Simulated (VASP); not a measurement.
# GW on AgBr: a test of the settings, part 3 of 3

Aim: test the GW correction to the gap of AgBr. The starting structure is a measured crystal structure from the Crystallography Open Database. Cell and atoms stay as given.

VASP 6.6.1.

Results so far: G0W0 (response cutoff 100 eV, 4×4×4 mesh) 1.75 eV; G0W0 (response cutoff 160 eV, 4×4×4 mesh) 1.83 eV; G0W0 (response cutoff 240 eV, 4×4×4 mesh) 1.88 eV; GW0 with iterated eigenvalues (response cutoff 160 eV, 4×4×4 mesh) 2.15 eV; G0W0 (response cutoff 100 eV, 5×5×5 mesh) 1.88 eV.

The database entry behind the starting cell differs from later determinations by our own check (about 0.6 % short of the room-temperature cell), so it need not match the best structure at ambient conditions.

## (7) G0W0 (response cutoff 100 eV, 4×4×4 mesh, 7 empty bands)

Level of this step: G0W0 on LDA; plane waves and PAW (Ag_GW, Br_GW) (VASP).

It reads the orbitals and their derivatives (WAVECAR and WAVEDER) of a run with the empty bands, which follows a ground-state run; neither is shown.

The input, INCAR:

```
SYSTEM = AgBr
PREC = Accurate
ENCUT = 300
ISMEAR = 0
SIGMA = 0.01
LREAL = .FALSE.
GGA = CA
NBANDS = 16
ALGO = EVGW0
NELMGW = 1
ENCUTGW = 100
NOMEGA = 40
PRECFOCK = Fast
NBANDSGW = 16
LWAVE = .FALSE.
LCHARG = .FALSE.
```

The input, POSCAR:

```
AgBr
1.0
    0.0000000000      2.8701500000      2.8701500000
    2.8701500000      0.0000000000      2.8701500000
    2.8701500000      2.8701500000      0.0000000000
Ag Br
1 1
Direct
    0.0000000000      0.0000000000      0.0000000000
    0.5000000000      0.5000000000      0.5000000000
```

The input, KPOINTS:

```
Automatic mesh
0
Gamma
4 4 4
0 0 0
```

PAW data sets: Ag_GW and Br_GW (LDA family, release 64).

On the command line:

```bash
mpirun -np 4 vasp_std
```

Output:

```text
[banner, memory and clock lines left out]
running    4 mpi-ranks, on    1 nodes
[...]
[... a notice as in an earlier step ...]

 LDA part: xc-table for (Slater(with rela. corr.)+CA(PZ))
 , standard interpolation
 found WAVECAR, reading the header
 POSCAR, INCAR and KPOINTS ok, starting setup
[...]
reading WAVECAR
 the WAVECAR file was read successfully
 initial charge from wavefunction
 available memory per node:    199.39 GB, setting MAXMEM to    204172

 The Fermi energy was updated, please check that it is located mid-gap
 values below the HOMO (VB) or above the LUMO (CB) will cause erroneous energies
 E-fermi :   3.7376

 calculate exact exchange contribution
 the WAVEDER file was read successfully
 [... a notice as in an earlier step ...]

energies w=
    0.000    0.000    0.375    0.000    0.747    0.000    1.115    0.000
    1.477    0.000    1.832    0.000    2.178    0.000    2.517    0.000
    2.849    0.000    3.173    0.000    3.493    0.000    3.807    0.000
[...]
total number of BLAS operations          6.04 Gflops
NQ=   4    0.2500    0.2500    0.0000,
|.........|.........|.........|.........|.........|.........|.........|.........
 performed         90000 updates of chi_q(r,r)
 total number of BLAS operations          8.24 Gflops
NQ=   5    0.5000    0.2500    0.0000,
|.........|.........|.........|.........|.........|.........|.........|.........
 performed        128000 updates of chi_q(r,r)
 total number of BLAS operations         11.86 Gflops
NQ=   6   -0.2500    0.2500    0.0000,
|.........|.........|.........|.........|.........|.........|.........|.........
 performed        161000 updates of chi_q(r,r)
 total number of BLAS operations         14.95 Gflops
NQ=   7    0.5000    0.5000    0.0000,
|.........|.........|.........|.........|.........|.........|.........|.........
 performed        180000 updates of chi_q(r,r)
 total number of BLAS operations         16.75 Gflops
NQ=   8   -0.2500    0.5000    0.2500,
|.........|.........|.........|.........|.........|.........|.........|.........
 performed        207000 updates of chi_q(r,r)
 total number of BLAS operations         19.32 Gflops
 resolving degeneracies of screened two electron integrals

 calculate QP shifts <psi_nk| G(iteration)W_0 |psi_nk>: iteration 1
 entering main loop
```

Wall time 9.6 s (4 MPI ranks of AMD EPYC 7R43, shared host); peak memory 0.42 GiB.

OUTCAR, selected parts (step 7):

```text
 QP shifts <psi_nk| G(iteration)W_0 |psi_nk>: iteration 1
 for sc-GW calculations column KS-energies equals QP-energies in previous step
 and V_xc(KS)=  KS-energies - (<T + V_ion + V_H > + <T+V_H+V_ion>^1  + <V_x>^1)
 k-point   1 :       0.0000    0.0000    0.0000
  band No.  KS-energies  QP-energies   sigma(KS)   V_xc(KS)     V^pw_x(r,r')   Z            occupation Imag(sigma)
    ...
      6       0.6755       0.0491     -15.4028     -14.4693     -21.0436       0.6711       2.0000       0.3032
      7       1.6176       1.9075     -12.8337     -13.2339     -16.5190       0.7242       2.0000       0.1716
      8       1.6176       1.9075     -12.8337     -13.2339     -16.5190       0.7242       2.0000       0.1716
      9       1.6176       1.9075     -12.8337     -13.2339     -16.5190       0.7242       2.0000       0.1716
     10       3.9264       5.6727      -8.1370     -10.3557      -5.7652       0.7871       0.0000      -0.0997
     11      13.3658      15.3507      -7.6260     -10.1528      -4.9232       0.7855       0.0000      -0.2298
     12      13.3658      15.3507      -7.6260     -10.1528      -4.9232       0.7855       0.0000      -0.2298
     13      13.3658      15.3507      -7.6260     -10.1528      -4.9232       0.7855       0.0000      -0.2298
    ...

[... 1 part as in an earlier step ...]

[... 2 further parts left out ...]
[key lines of the parts left out:]
E-fermi :   3.7376
```

G0W0 (response cutoff 100 eV, 4×4×4 mesh, 7 empty bands): the quasiparticle gap on this mesh is 2.191 eV, +1.813 eV from the LDA gap on the same points, with 16 bands.

## (8) The runs compared

```
                                                               run  LDA gap on the mesh (eV)  GW gap (eV)  correction (eV)  bands
                         G0W0 (response cutoff 100 eV, 4×4×4 mesh)                     0.378        1.755            1.377    108
                         G0W0 (response cutoff 160 eV, 4×4×4 mesh)                     0.378        1.827            1.449    220
                         G0W0 (response cutoff 240 eV, 4×4×4 mesh)                     0.378        1.877            1.499    400
GW0 with iterated eigenvalues (response cutoff 160 eV, 4×4×4 mesh)                     0.378        2.146            1.768    220
                         G0W0 (response cutoff 100 eV, 5×5×5 mesh)                     0.528        1.876            1.348    108
          G0W0 (response cutoff 100 eV, 4×4×4 mesh, 7 empty bands)                     0.378        2.191            1.813     16
```

## (9) What came out

| Item | Value |
| --- | --- |
| gap, G0W0 (response cutoff 100 eV, 4×4×4 mesh) | 1.755 eV |
| gap, G0W0 (response cutoff 160 eV, 4×4×4 mesh) | 1.827 eV |
| gap, G0W0 (response cutoff 240 eV, 4×4×4 mesh) | 1.877 eV |
| gap, GW0 with iterated eigenvalues (response cutoff 160 eV, 4×4×4 mesh) | 2.146 eV |
| gap, G0W0 (response cutoff 100 eV, 5×5×5 mesh) | 1.876 eV |
| gap, G0W0 (response cutoff 100 eV, 4×4×4 mesh, 7 empty bands) | 2.191 eV |

**Reading.** The correction to the LDA gap of AgBr is +1.377 eV at a response cutoff of 100 eV, +1.449 eV at a response cutoff of 160 eV, +1.499 eV at a response cutoff of 240 eV. The number of bands rises with the cutoff. On a 5×5×5 mesh in place of 4×4×4 the correction is +1.348 eV against +1.377 eV. The LDA gap lies between other k-points on the two meshes (0.4000 0.0000 0.0000 to 0.0000 0.0000 0.0000 against 0.5000 0.0000 0.0000 to 0.0000 0.0000 0.0000), so the two corrections belong to different transitions. Iterating the eigenvalues in G raises the gap by +0.319 eV. With 7 empty bands alone, a slip made on purpose, the correction is +1.813 eV against +1.377 eV. Errors of the two band edges can cancel in a gap, so a value close to the better runs would prove nothing. VASP warns in its log that the frequency grid doesn't suit these quasiparticle energies and asks for more k-points, so these gaps are no firm results. From a response cutoff of 160 to 240 eV the correction still moves by +0.050 eV, so cutoff and bands aren't shown to be converged. The LDA gap along the bands, from another run on this structure, is 0.405 eV. On the 4×4×4 mesh it is 0.378 eV, lower, since the two runs differ in mesh, cutoff and data sets. On the 5×5×5 mesh it is 0.528 eV, so this mesh misses the band edges. Further runs on this material are not shown.

## A fault in the set-up: too few frequencies

The main run discussed here is from an earlier part, so its input isn't shown above.

One thing was left open. The log of the run of G0W0 on LDA for AgBr with 108 bands and a gap of 1.755 eV says:

```text
 -----------------------------------------------------------------------------
|                                                                             |
|           W    W    AA    RRRRR   N    N  II  N    N   GGGG   !!!           |
|           W    W   A  A   R    R  NN   N  II  NN   N  G    G  !!!           |
|           W    W  A    A  R    R  N N  N  II  N N  N  G       !!!           |
|           W WW W  AAAAAA  RRRRR   N  N N  II  N  N N  G  GGG   !            |
|           WW  WW  A    A  R   R   N   NN  II  N   NN  G    G                |
|           W    W  A    A  R    R  N    N  II  N    N   GGGG   !!!           |
|                                                                             |
|     Automatic setting of frequency mesh for GW failed. Frequency mesh       |
|     properly not suitable for determining QP energies. Consider             |
|     increasing number of kpoints.                                           |
|                                                                             |
 -----------------------------------------------------------------------------
```

With NOMEGA = 40 and the range left to VASP, the grid reaches 247 eV, and near 10 eV its points lie 0.60 eV apart. Its first step, 0.45 eV, is too large beside a starting gap of 0.38 eV. The warning suggests more k points, but the grid itself can be refined on the same mesh. A coarse grid also brings a wide broadening, because the default CSHIFT goes as OMEGAMAX/NOMEGA, and that shifts the quasiparticle levels.

The rerun takes more frequencies, sets the end of the grid's dense part (OMEGAMAX), and fixes CSHIFT so that grid and broadening can be tested one at a time. After a fresh ground state and empty bands, the GW step runs with these changes:

```diff
-NOMEGA = 40
+NOMEGA = 384
+MAXMEM = 1400
+OMEGAMAX = 30
+CSHIFT = 0.2
```

MAXMEM only caps each rank's memory. Started by `mpirun -np 6 vasp_std`, it gives these band edges in OUTCAR:

```text
 k-point   3 :       0.5000    0.0000    0.0000
  band No.  KS-energies  QP-energies   sigma(KS)   V_xc(KS)     V^pw_x(r,r')   Z            occupation Imag(sigma)
    ...
      9       3.5489       2.8430     -15.7020     -14.7678     -18.8242       0.7556       2.0000       0.0453
    ...
 k-point   1 :       0.0000    0.0000    0.0000
  band No.  KS-energies  QP-energies   sigma(KS)   V_xc(KS)     V^pw_x(r,r')   Z            occupation Imag(sigma)
    ...
     10       3.9264       4.5709      -9.5445     -10.3557      -5.7652       0.7945       0.0000      -0.0344
```

One finer run alone wouldn't show convergence, so it is part of a series:

| run | NOMEGA | OMEGAMAX (eV) | CSHIFT (eV) | spacing near 10 eV (eV) | grid warning | gap (eV) | wall time |
| --- | --- | --- | --- | --- | --- | --- | --- |
| first run | 40 | default | default | 0.60 | yes | 1.755 | 33 s |
| the same again | 40 | default | default | 0.60 | yes | 1.755 | 23 s |
| test | 192 | 30 | 0.4 | 0.13 | no | 1.751 | 25 s |
| test | 192 | 30 | 0.2 | 0.13 | no | 1.734 | 26 s |
| rerun | 384 | 30 | 0.2 | 0.15 | no | 1.728 | 30 s |

Doubling the grid from 192 to 384 points moves the gap by 6 meV, and the warning is gone. By the logs the larger grid is no finer near 10 eV, so it doesn't test the spacing there. Halving the broadening from 0.4 to 0.2 eV moves it by 17 meV. Apart from that spacing, that leaves about 0.02 eV of doubt from the frequency integration. The first run was on 4 MPI ranks of AMD EPYC 7R43 (Zen 3), shared host. The new runs used another build of VASP 6.6.1, on 6 MPI ranks of AMD EPYC (Zen 5) in a virtual machine, shared host.

Each of these GW runs was repeated in this way:

| run | first gap (eV) | rerun (eV) | change (eV) | direct gap (eV) | NOMEGA | last doubling (eV) | wall time, on various hosts |
| --- | --- | --- | --- | --- | --- | --- | --- |
| G0W0 on LDA, 16 bands, ENCUTGW 100 eV, 4×4×4 mesh (step 7) | 2.191 | 2.152 | -0.039 | 3.765 → 3.749 | 40 → 384 | 0.000 | 9.6 s (4 ranks) → 26 s (4 ranks) |
| G0W0 on LDA, 108 bands, ENCUTGW 100 eV, 4×4×4 mesh | 1.755 | 1.728 | -0.027 | 3.479 → 3.442 | 40 → 384 | -0.006 | 33 s (4 ranks) → 30 s (6 ranks) |
| G0W0 on LDA, 220 bands, ENCUTGW 160 eV, 4×4×4 mesh | 1.827 | 1.815 | -0.012 | 3.548 → 3.500 | 40 → 384 | -0.007 | 78 s (4 ranks) → 87 s (5 ranks) |
| evGW0 on LDA, 220 bands, ENCUTGW 160 eV, 4×4×4 mesh | 2.146 | 2.127 | -0.019 | 3.849 → 3.795 | 40 → 384 | -0.005 | 5.1 min (4 ranks) → 6.7 min (5 ranks) |
| G0W0 on LDA, 400 bands, ENCUTGW 240 eV, 4×4×4 mesh | 1.877 | 1.859 | -0.018 | 3.564 → 3.549 | 40 → 384 | -0.004 | 3.1 min (4 ranks) → 3.4 min (16 ranks) |
| G0W0 on LDA, 108 bands, ENCUTGW 100 eV, 5×5×5 mesh | 1.876 | 1.882 | +0.006 | 3.472 → 3.458 | 40 → 384 | -0.008 | 92 s (4 ranks) → 80 s (6 ranks) |

The gaps move by -0.04 to +0.01 eV, and the reruns' values replace the first ones. The error isn't the same in every run: differences between these gaps change by up to 0.04 eV, so comparisons between the runs should be read from the reruns too. Any other number above that rests on the quasiparticle levels is still that of the coarse grid. The reruns keep the bands, response cutoff and k mesh of the first, so they say nothing about convergence in those.

[Lines on the potential files, build, host, timing and source positions are cut from VASP's logs without a mark.]

[Logs are printed without paths, hosts, clocks, repeated set-up lines and the standing remarks that a program may print on its own settings, such as how far it seeks lower states.]

[Hosts, paths, dates, database ids (printed as entryN), source tags and the programs' standing remarks are cut or masked in the printed files.]
